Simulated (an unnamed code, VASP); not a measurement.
# Ce: VASP beside the unnamed code

Contents of INCAR:

```
SYSTEM = Ce
PREC = Accurate ; ENCUT = 500
EDIFF = 1E-6 ; ISMEAR = 0
SIGMA = 1.0 ; LREAL = .FALSE.
LASPH = .TRUE. ; NELM = 200
ALGO = Normal ; ISIF = 2
LWAVE = .FALSE. ; LCHARG = .FALSE.
GGA = PE ; NBANDS = 12
GGA_COMPAT = .FALSE. ; LMAXMIX = 6
```

KPOINTS

```
regular mesh
0
G
  11 11 11
  0 0 0
```

The input POSCAR:

```
Ce
1.0
    0.0000000000      2.3774557595      2.3774557595
    2.3774557595      0.0000000000      2.3774557595
    2.3774557595      2.3774557595      0.0000000000
Ce
1
Direct
    0.0000000000      0.0000000000      0.0000000000
```

Input for the unnamed code:

```yaml
crystal:
  lattice:
    - [0.0, 2.3774557595, 2.3774557595]
    - [2.3774557595, 0.0, 2.3774557595]
    - [2.3774557595, 2.3774557595, 0.0]
  atoms:
    - { symbol: Ce, position: [0.0, 0.0, 0.0] }
hamiltonian:
  xc: pbe
  pseudopotentials:
    kind: paw
    paw:
      Ce: "pseudopotentials/Ce.paw"
basis:
  ecutwfc: 420
  fft_grid_basis: typed
kpoints:
  mp_grid: { grid: [11, 11, 11], shift: [0, 0, 0] }
magnetization:
  spin_polarized: false
scf:
  occupations: { method: gaussian, width: 1.0 }
  lower_state_search: "off"
output:
  stress: true
```

Alike in both runs: task single point; functional PBE; k mesh 11 × 11 × 11; occupations gaussian, width 1 eV; no spin polarisation.

```csv
,VASP,unnamed code
version,VASP 6.6.1,unnamed code
potentials or method,"VASP PAW PBE potentials, release 64 (Ce), cutoff 500 eV","plane waves (420 eV) with PAW, scalar-relativistic"
valence electrons in the cell,12,12
```

|  | VASP | unnamed code | unnamed code less VASP |
| --- | --- | --- | --- |
| pressure (GPa) | 5.9 | 6.4 | +0.44 |

With one functional, cell and mesh, what is left measures potentials, basis and numerics.

Spin-orbit coupling is off throughout.

Cost of the runs:

|  | VASP | unnamed code |
| --- | --- | --- |
| wall time | not given | 1.5 s |
| run on | 1 core | 1 thread |
| processor | Intel Xeon Platinum 8375C (Ice Lake) | Intel Xeon Platinum 8259CL (Skylake/Cascade Lake) |
| launch command | `mpirun -np 1 vasp_std > vasp.out` | `dft run input.yaml --threads 1 --pin off --max-ram 3584MiB --backend cpu --events-out ev --progress --plain --runs-dir out` |

Each run was timed once on a shared host, so it is rough. A run may also have computed things that aren't shown. The unnamed code was a development build.

A closer look at the VASP input:

The output of the VASP run above holds a warning:

```
Your highest band is occupied at some k-points! Unless you are
performing a calculation for an insulator or semiconductor, without
unoccupied bands, you have included TOO FEW BANDS!! Please increase
the parameter NBANDS in file INCAR to ensure that the highest band
is unoccupied at all k-points. It is always recommended to include
a few unoccupied bands to accelerate the convergence of
molecular-dynamics runs (even for insulators or semiconductors),
since the presence of unoccupied bands improves wavefunction
prediction and helps to suppress 'band-crossings'.
```

With 12 bands the highest one wasn't always empty. A run without an empty band can't tell whether further states should be occupied, and if they should, its results are off.

The run was repeated with this line in the INCAR, all else as before:

```
NBANDS = 18
```

The warning no longer appears.

|  | first run | second run |
| --- | --- | --- |
| energy per atom, σ → 0 (eV) | -5.9507 | -5.9441 |
| pressure (GPa) | 5.94 | 6.24 |

With the change the energy per atom rises by 0.0066 eV and the pressure rises by 0.30 GPa. As far as this setting goes, the second run's values are the better ones. The other settings and the input cell are as before, and weren't tested.

Both runs used VASP 6.6.1, the later one in a build with local bug fixes that don't change this comparison.
